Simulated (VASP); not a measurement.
A run of VASP 6.6.1 is set up as follows.

File INCAR:

```
PREC = Normal ; ENCUT = 520
EDIFF = 1E-5 ; ISMEAR = 0
SIGMA = 0.15 ; LREAL = Auto
LASPH = True ; NELM = 80
ALGO = Fast ; ISIF = 3
LWAVE = False ; LCHARG = False
GGA = PE ; IBRION = 2
NSW = 110 ; EDIFFG = -0.03
ISYM = 0 ; KPAR = 4
```

The input KPOINTS:

```
Automatic mesh
0
Gamma
  4 6 4
```

The input POSCAR:

```
GePt
1.0
    5.8352128600      0.0315528400     -0.0548520000
    0.0203521500      3.7498682100     -0.0362809800
   -0.0582984700     -0.0597821900      6.1290819000
Ge Pt
4 4
Direct
    0.6804521300      0.2366878100      0.5447794000
    0.7999864100      0.7108602900      0.0783695100
    0.3226767500      0.7238255200      0.4181553000
    0.1728425300      0.2297225600      0.9214357100
    0.9702272400      0.2548602900      0.3191117900
    0.5032752100      0.7321012500      0.8276997600
    0.0208587700      0.7575654400      0.6754530100
    0.5273676900      0.2441900500      0.2162270300
```

Potentials or basis: VASP PAW PBE potentials, release 64 (Ge_d, Pt).

Command:

```console
$ cat potpaw_PBE.64/Ge_d/POTCAR potpaw_PBE.64/Pt/POTCAR > POTCAR
$ mpirun -np 4 vasp_std > vasp.out
```

Estimate the relaxed volume.

16.87 Å³/atom.

Estimate the relaxed cell.

a = 5.827 Å, b = 3.747 Å, c = 6.180 Å, α = 90.03°, β = 90.03°, γ = 90.01°.

What does it give for the space group after relaxing (to 0.05 Å)?

P2_12_12_1 (No. 19).

Forces on the atoms (eV/Å):
```
Ge  -0.011  0.007  0.003
Ge  -0.003 -0.005  0.006
Ge  -0.011  0.014 -0.015
Ge   0.008 -0.024 -0.001
Pt   0.012  0.002  0.001
Pt  -0.008  0.010  0.007
Pt   0.000 -0.013  0.002
Pt   0.013  0.009 -0.003
```

Spin-orbit coupling is left out, which matters for the levels of Pt.

Cost: the PBE cell relaxation behind this (8 atoms in its input) needed 17 min (wall time) on 4 MPI ranks of Intel Xeon Platinum 8488C (Sapphire Rapids). The host was shared, so the time is rough.

Refining the calculation:

The output of the VASP run above holds a warning:

```
You have a (more or less) 'small supercell' and for smaller cells
it is recommended to use the reciprocal-space projection scheme!
The real-space optimization is not efficient for small cells and it
is also less accurate ...
Therefore, set LREAL=.FALSE. in the INCAR file.
```

LREAL = Auto evaluates the projectors on a real-space grid. That approximation is meant to save time in large cells, and LREAL = .FALSE. avoids its error.

The run was repeated with this line in the INCAR, and nothing else changed:

```
LREAL = .FALSE.
```

The warning no longer appears.

|  | first run | second run |
| --- | --- | --- |
| relaxed volume per atom (Å³) | 16.87 | 16.87 |
| relaxed length of the first cell vector (Å) | 5.827 | 5.828 |
| relaxed length of the second cell vector (Å) | 3.747 | 3.747 |
| relaxed length of the third cell vector (Å) | 6.180 | 6.180 |

Here the values hardly move, which could only be known by checking.

Both runs used VASP 6.6.1, the later one in a build with local bug fixes. The second took 23 min on one core of an Intel Xeon 6975P-C, on a shared host.
